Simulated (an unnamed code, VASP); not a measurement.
# Ge in two plane-wave programs

One calculation is typed for both programs; each brings its own data sets. How far apart do they land? The cell is taken from a series of runs on this material, whose earlier steps may have relaxed, scaled, displaced or heated it; both programs get it as it stands.

Program: the unnamed code. Level of theory: plane waves, with VASP 6.6.1 beside it; PBE. Results are calculated unless marked as measured.

## 1. Starting point

The cell holds 2 atoms: 2 Ge. Its edges and angles: a = 4.246 Å, b = 4.246 Å, c = 25.160 Å, α = 90.0°, β = 90.0°, γ = 120.0°. Vacuum lies along c.

## 2. VASP: zone-centre phonons, PBE

Second derivatives magnify differences that forces hide, and they need a tight electronic threshold.

Lines of VASP's logs that name or quote its potential files are left out.

The input, INCAR:

```
SYSTEM = Ge
PREC = Accurate
ENCUT = 500
EDIFF = 1E-08
NELM = 120
ISMEAR = 1
SIGMA = 0.2
LREAL = .FALSE.
ALGO = Normal
GGA = PE
NBANDS = 20
LORBIT = 11
LWAVE = .FALSE.
LCHARG = .FALSE.
ISIF = 2
LDIPOL = .TRUE.
IDIPOL = 3
DIPOL = 0.5 0.5 0.397
LVHAR = .TRUE.
IBRION = 8
LASPH = .TRUE.
GGA_COMPAT = .FALSE.
NELMDL = -8
KPAR = 2
```

The input, POSCAR:

```
Ge
1.0
    4.2456813667      0.0000000000      0.0000000000
   -2.1228406833      3.6768679199      0.0000000000
    0.0000000000      0.0000000000     25.1600000000
Ge
2
Direct
    0.3333333333      0.6666666667      0.4098542084
    0.6666666667      0.3333333333      0.3850583512
```

The input, KPOINTS:

```
Automatic mesh
0
Gamma
12 12 1
0 0 0
```

PAW data sets: Ge_d (PBE family, release 64).

Launch:

```sh
$ mpirun -np 2 vasp_std
```

Numbers of over 12 decimals in the logs are rounded to 6 here.

What it wrote:

```text
[banner, memory and clock lines left out]
running    2 mpi-ranks, on    1 nodes
 distrk:  each k-point on    1 cores,    2 groups
 distr:  one band on    1 cores,    1 groups

 POSCAR found type information on POSCAR Ge
 POSCAR found :  1 types and       2 ions
 LDA part: xc-table for (Slater+PW92), standard interpolation
 POSCAR, INCAR and KPOINTS ok, starting setup
 FFT: planning ... GRIDC
 FFT: planning ... GRID_SOFT
 FFT: planning ... GRID
 WAVECAR not read
 entering main loop
       N       E                     dE             d eps       ncg     rms          rms(c)
DAV:   1     0.148065256388E+03    0.14807E+03   -0.13794E+04   912   0.133E+03
DAV:   2     0.717531159611E+01   -0.14089E+03   -0.13758E+03  1068   0.256E+02
DAV:   3    -0.739353952145E+01   -0.14569E+02   -0.14524E+02   960   0.106E+02
DAV:   4    -0.803218400273E+01   -0.63864E+00   -0.63841E+00  1000   0.261E+01
DAV:   5    -0.806252472324E+01   -0.30341E-01   -0.30340E-01  1020   0.532E+00
DAV:   6    -0.806353507769E+01   -0.10104E-02   -0.10104E-02  1088   0.876E-01
DAV:   7    -0.806356861099E+01   -0.33533E-04   -0.33533E-04  1044   0.141E-01
DAV:   8    -0.806356981314E+01   -0.12022E-05   -0.12019E-05  1136   0.287E-02    0.242E+00
DAV:   9    -0.800321840271E+01    0.60351E-01   -0.28816E-02   924   0.251E+00    0.144E+00
DAV:  10    -0.796165805871E+01    0.41560E-01   -0.88611E-02   928   0.347E+00    0.143E-01
DAV:  11    -0.796170411208E+01   -0.46053E-04   -0.15967E-02   908   0.184E+00    0.668E-02
DAV:  12    -0.796117739341E+01    0.52672E-03   -0.95617E-04  1100   0.314E-01    0.411E-02
DAV:  13    -0.796106610244E+01    0.11129E-03   -0.20891E-04  1004   0.818E-02    0.160E-02
DAV:  14    -0.796123781274E+01   -0.17171E-03   -0.59752E-05   888   0.347E-02    0.139E-02
[...]
DAV:  19    -0.796189066804E+01   -0.71605E-04   -0.30243E-06   844   0.952E-03    0.734E-04
DAV:  20    -0.796190748584E+01   -0.16818E-04   -0.56489E-07   808   0.426E-03    0.402E-04
DAV:  21    -0.796192622192E+01   -0.18736E-04   -0.97735E-07   672   0.223E-03    0.173E-04
DAV:  22    -0.796192723352E+01   -0.10116E-05   -0.95820E-09   848   0.802E-04    0.103E-04
DAV:  23    -0.796192891207E+01   -0.16785E-05   -0.49374E-08   680   0.755E-04    0.291E-05
DAV:  24    -0.796192899685E+01   -0.84786E-07    0.12838E-10   808   0.287E-04    0.231E-05
DAV:  25    -0.796192905818E+01   -0.61325E-07    0.33589E-10   648   0.219E-04    0.726E-06
DAV:  26    -0.796192906430E+01   -0.61264E-08    0.10120E-09   680   0.124E-04
   1 F= -.79619291E+01 E0= -.79618425E+01  d E =-.259691E-03
 Linear response reoptimize wavefunctions to high precision
DAV:   1    -0.796192907072E+01   -0.64183E-08    0.10214E-09   668   0.801E-05
DAV:   2    -0.796192907076E+01   -0.40018E-10    0.11015E-09   624   0.518E-05
DAV:   3    -0.796192907069E+01    0.72760E-10    0.11114E-09   572   0.388E-05
 Linear response DOF=           2
 Linear response progress:
  Degree of freedom:   1/  2
       N       E                     dE             d eps       ncg     rms          rms(c)
RMM:   1    -0.187750163999E+00   -0.18775E+00    0.67805E+00  3695   0.411E+01
RMM:   2    -0.194854370242E+00   -0.71042E-02   -0.15141E-02  4973   0.105E+00    0.636E-02
RMM:   3    -0.194992433743E+00   -0.13806E-03   -0.14689E-03  5247   0.390E-01    0.372E-02
RMM:   4    -0.194964879030E+00    0.27555E-04   -0.21185E-04  5311   0.141E-01    0.520E-03
RMM:   5    -0.194968831823E+00   -0.39528E-05   -0.22729E-05  5590   0.556E-02    0.216E-03
RMM:   6    -0.194981512567E+00   -0.12681E-04   -0.48368E-06  5737   0.208E-02    0.653E-04
RMM:   7    -0.194983643242E+00   -0.21307E-05   -0.12707E-06  5897   0.867E-03    0.335E-04
RMM:   8    -0.194984371144E+00   -0.72790E-06   -0.82533E-08  5833   0.359E-03    0.651E-05
RMM:   9    -0.194984843880E+00   -0.47274E-06   -0.16717E-07  6127   0.163E-03    0.514E-05
RMM:  10    -0.194985384231E+00   -0.54035E-06   -0.66944E-07  5940   0.747E-04    0.990E-06
RMM:  11    -0.194985468158E+00   -0.83927E-07   -0.65960E-07  6165   0.382E-04    0.117E-05
RMM:  12    -0.194985556398E+00   -0.88240E-07   -0.49835E-07  6015   0.208E-04    0.419E-06
RMM:  13    -0.194985579299E+00   -0.22901E-07   -0.39724E-07  6263   0.127E-04    0.311E-06
RMM:  14    -0.194985597317E+00   -0.18018E-07   -0.27177E-07  6117   0.853E-05    0.218E-06
RMM:  15    -0.194985624142E+00   -0.26825E-07   -0.17845E-07  6406   0.649E-05    0.275E-07
RMM:  16    -0.194985609636E+00    0.14506E-07   -0.12305E-07  6106   0.508E-05    0.223E-06
RMM:  17    -0.194985610512E+00   -0.87561E-09   -0.10379E-07  5865   0.428E-05    0.256E-06
RMM:  18    -0.194985614213E+00   -0.37009E-08   -0.70955E-08  5728   0.381E-05    0.248E-06
 first order change of Fermi-energy  -0.49505E-04
 force on displaced ion       1 direction 1 :  -7.605   0.000  -0.000
 Linear response progress:
  Degree of freedom:   2/  2
       N       E                     dE             d eps       ncg     rms          rms(c)
RMM:   1    -0.201901295007E+00   -0.20190E+00    0.82625E+00   771   0.497E+01
RMM:   2    -0.199839892061E+00    0.20614E-02   -0.48984E-02  1232   0.417E+00    0.220E-01
RMM:   3    -0.196637833696E+00    0.32021E-02   -0.17398E-02  1298   0.130E+00    0.576E-02
RMM:   4    -0.196818554406E+00   -0.18072E-03   -0.23103E-03  1315   0.484E-01    0.401E-02
RMM:   5    -0.196835807453E+00   -0.17253E-04   -0.56973E-04  1502   0.212E-01    0.205E-02
RMM:   6    -0.197066719444E+00   -0.23091E-03   -0.68115E-05  1278   0.727E-02    0.901E-03
RMM:   7    -0.197248798851E+00   -0.18208E-03   -0.29209E-05  1469   0.345E-02    0.522E-03
RMM:   8    -0.197339539839E+00   -0.90741E-04   -0.18073E-05  1422   0.152E-02    0.231E-03
RMM:   9    -0.197356717996E+00   -0.17178E-04   -0.57299E-06  1543   0.731E-03    0.134E-03
RMM:  10    -0.197358637444E+00   -0.19194E-05   -0.83937E-06  1321   0.657E-03    0.666E-04
RMM:  11    -0.197357298122E+00    0.13393E-05   -0.17201E-06  1312   0.350E-03    0.363E-04
RMM:  12    -0.197354336797E+00    0.29613E-05   -0.43586E-07  1328   0.224E-03    0.207E-04
RMM:  13    -0.197350294027E+00    0.40428E-05   -0.30233E-07  1356   0.146E-03    0.877E-05
RMM:  14    -0.197347838376E+00    0.24557E-05   -0.71740E-08  1533   0.704E-04    0.383E-05
RMM:  15    -0.197347696303E+00    0.14207E-06    0.35415E-08  1325   0.406E-04    0.207E-05
RMM:  16    -0.197347541239E+00    0.15506E-06   -0.28496E-08  1387   0.265E-04    0.164E-05
RMM:  17    -0.197348060286E+00   -0.51905E-06    0.10784E-08  1363   0.184E-04    0.987E-06
RMM:  18    -0.197348453863E+00   -0.39358E-06   -0.16729E-08  1467   0.136E-04    0.533E-06
RMM:  19    -0.197348860051E+00   -0.40619E-06   -0.63761E-11  1352   0.107E-04    0.452E-06
RMM:  20    -0.197349010256E+00   -0.15021E-06   -0.20535E-08  1371   0.808E-05    0.149E-06
RMM:  21    -0.197349053141E+00   -0.42885E-07   -0.11482E-08  1504   0.556E-05    0.809E-07
RMM:  22    -0.197349079214E+00   -0.26073E-07    0.61013E-09  1368   0.432E-05    0.506E-07
RMM:  23    -0.197349083779E+00   -0.45658E-08   -0.57073E-09  1456   0.380E-05    0.314E-07
 first order change of Fermi-energy  -0.24113E+00
 force on displaced ion       1 direction 3 :   0.000  -0.000  -3.552
 Linear response finished
```

Hardware: 2 MPI ranks of AMD EPYC 7R43 (Zen 3), shared host.

Parts of OUTCAR (step 2):

```text
ion  position               nearest neighbor table
   1  0.333  0.667  0.410-   2 2.53   2 2.53   2 2.53
   2  0.667  0.333  0.385-   1 2.53   1 2.53   1 2.53

  LATTYP: Found a hexagonal cell.
 ALAT       =     4.2456813667
 C/A-ratio  =     5.9260217211

 Subroutine GETGRP returns: Found 12 space group operations
 (whereof  6 operations were pure point group operations)

The static configuration has the point symmetry C_3v.
 The point group associated with its full space group is D_3d.

 Found     19 irreducible k-points:

   k-points           NKPTS =     19   k-points in BZ     NKDIM =     19   number of bands    NBANDS=     20

   dimension x,y,z NGX =    32 NGY =   32 NGZ =  192
   dimension x,y,z NGXF=    64 NGYF=   64 NGZF=  384

   ENCUT  =  500.0 eV  36.75 Ry    6.06 a.u.   7.74  7.74 45.87*2*pi/ulx,y,z

   NELECT =      28.0000    total number of electrons

 k-points in reciprocal lattice and weights: Automatic mesh
   0.00000000  0.00000000  0.00000000       0.007
   0.08333333 -0.00000000  0.00000000       0.042
   0.16666667 -0.00000000  0.00000000       0.042
   0.25000000 -0.00000000  0.00000000       0.042
   0.33333333 -0.00000000  0.00000000       0.042
   0.41666667  0.00000000  0.00000000       0.042
   0.50000000 -0.00000000  0.00000000       0.021
   0.08333333  0.08333333  0.00000000       0.042
   0.16666667  0.08333333  0.00000000       0.083
[...]
0.33333333  0.25000000  0.00000000       0.083
   0.33333333  0.33333333  0.00000000       0.014

 dipolmoment           0.000000      0.000000     -0.000000 electrons x Angstroem

 average (electrostatic) potential at core
       1 -82.6279       2 -82.6279

  Total       -2.3061256     -2.3061256     -0.0285116     -0.0000000      0.0000000      0.0000000
  in kB       -9.4071372     -9.4071372     -0.1163045     -0.0000000      0.0000000      0.0000000
  external PRESSURE =      -6.3101930 kB  Pullay stress =       0.0000000 kB

  energy-cutoff  :      500.00
  volume of cell :      392.77
      direct lattice vectors                 reciprocal lattice vectors
     4.245681367  0.000000000  0.000000000     0.235533455  0.135985303  0.000000000
    -2.122840683  3.676867920  0.000000000     0.000000000  0.271970607  0.000000000
     0.000000000  0.000000000 25.160000000     0.000000000  0.000000000  0.039745628

 POSITION                                       TOTAL-FORCE (eV/Angst)
 -----------------------------------------------------------------------------------
     -0.00000      2.45125     10.31193        -0.000000      0.000000      0.002166
      2.12284      1.22562      9.68807         0.000000     -0.000000     -0.002166
 -----------------------------------------------------------------------------------
    total drift:                               -0.000000      0.000000     -0.000012

 Eigenvectors and eigenvalues of the dynamical matrix
 ----------------------------------------------------

   1 f  =    7.154947 THz    44.955855 2PiTHz  238.663328 cm-1    29.590468 meV
             X         Y         Z           dx          dy          dz
     -0.000000  2.451245 10.311932     0.630264    0.320573   -0.000000
      2.122841  1.225623  9.688068    -0.630264   -0.320573    0.000000

   2 f  =    7.154947 THz    44.955855 2PiTHz  238.663328 cm-1    29.590468 meV
             X         Y         Z           dx          dy          dz
     -0.000000  2.451245 10.311932     0.320573   -0.630264   -0.000000
      2.122841  1.225623  9.688068    -0.320573    0.630264    0.000000

   3 f  =    4.889855 THz    30.723864 2PiTHz  163.108001 cm-1    20.222806 meV
             X         Y         Z           dx          dy          dz
     -0.000000  2.451245 10.311932     0.000000    0.000000    0.707107
      2.122841  1.225623  9.688068    -0.000000    0.000000   -0.707107

   4 f/i=    0.000000 THz     0.000000 2PiTHz    0.000000 cm-1     0.000000 meV
             X         Y         Z           dx          dy          dz
     -0.000000  2.451245 10.311932    -0.000000    0.707107   -0.000000
      2.122841  1.225623  9.688068     0.000000    0.707107    0.000000

   5 f/i=    0.000000 THz     0.000000 2PiTHz    0.000002 cm-1     0.000000 meV
             X         Y         Z           dx          dy          dz
     -0.000000  2.451245 10.311932     0.707107    0.000000    0.000000
      2.122841  1.225623  9.688068     0.707107   -0.000000    0.000000

   6 f/i=    0.000000 THz     0.000001 2PiTHz    0.000005 cm-1     0.000001 meV
             X         Y         Z           dx          dy          dz
     -0.000000  2.451245 10.311932     0.000000    0.000000    0.707107
      2.122841  1.225623  9.688068    -0.000000    0.000000    0.707107

 ELASTIC MODULI CONTR FROM IONIC RELAXATION (kBar)
 Direction    XX          YY          ZZ          XY          YZ          ZX
 --------------------------------------------------------------------------------
 XX        -190.1508   -177.6013   -211.1952     -0.0000     -6.4104     -0.0000
 YY        -177.6013   -190.1508   -211.1952     -0.0000      6.4104      0.0000
 ZZ        -211.1952   -211.1952   -242.5732     -0.0000     -0.0000     -0.0000
 XY          -0.0000     -0.0000     -0.0000     -6.2747      0.0000     -9.5341
 YZ          -6.4104      6.4104     -0.0000      0.0000     -6.5489     -0.0000
 ZX          -0.0000      0.0000     -0.0000     -9.5341     -0.0000    -14.4866
 --------------------------------------------------------------------------------

 vacuum level on the upper side and lower side of the slab         1.085         1.085
```

Energies printed during the response cycles are not total energies of the cell.

## A check: the dipole correction in a response run

The input of VASP's phonon run in step 2 combines linear response (IBRION = 8) with the dipole correction (LDIPOL). VASP doesn't warn of that, but in this version the combination can spoil the modes that move atoms along the normal.

The rerun leaves the dipole correction out. Changes to INCAR:

```diff
-LDIPOL = .TRUE.
-IDIPOL = 3
-DIPOL = 0.5 0.5 0.397
-LVHAR = .TRUE.
-KPAR = 2
+KPAR = 4
```

KPAR shares the k points among the ranks. The runs side by side:

| run | LDIPOL |
| --- | --- |
| first run | on |
| rerun | off |
| finite displacements | on |

The modes in cm⁻¹, with imaginary ones negative and each column sorted, so that a row need not be the same vibration throughout:

| no. | first run | rerun | finite displacements |
| --- | --- | --- | --- |
| 1 | 0.0 | 0.0 | 0.0 |
| 2 | 0.0 | 0.0 | 0.0 |
| 3 | 0.0 | 0.0 | 0.0 |
| 4 | 163.1 | 162.2 | 162.5 |
| 5 | 238.7 | 238.7 | 238.8 |
| 6 | 238.7 | 238.7 | 238.8 |

Finite displacements (IBRION = 6) are an independent check, and do work with the dipole correction. Row by row, the rerun and that check differ by at most 0.3 cm⁻¹. The first run was on 2 MPI ranks of AMD EPYC 7R43 (Zen 3), shared host. The new runs used another build of VASP 6.6.1, on 4 MPI ranks of AMD EPYC (Zen 4) in a virtual machine, shared host.

Row by row, the first run and the rerun differ by at most 0.9 cm⁻¹. The other numbers above are still those of the first settings.

[end of part 1 of 2]

[Lines on the potential files, build, host, timing and source positions are cut from VASP's logs without a mark.]

[Logs are printed without paths, hosts, clocks, repeated set-up lines and the standing remarks that a program may print on its own settings, such as how far it seeks lower states.]

[Hosts, paths, dates, database ids (printed as entryN), source tags and the programs' standing remarks are cut or masked in the printed files.]

[VASP runs that did not converge can be left out without a line of their own.]
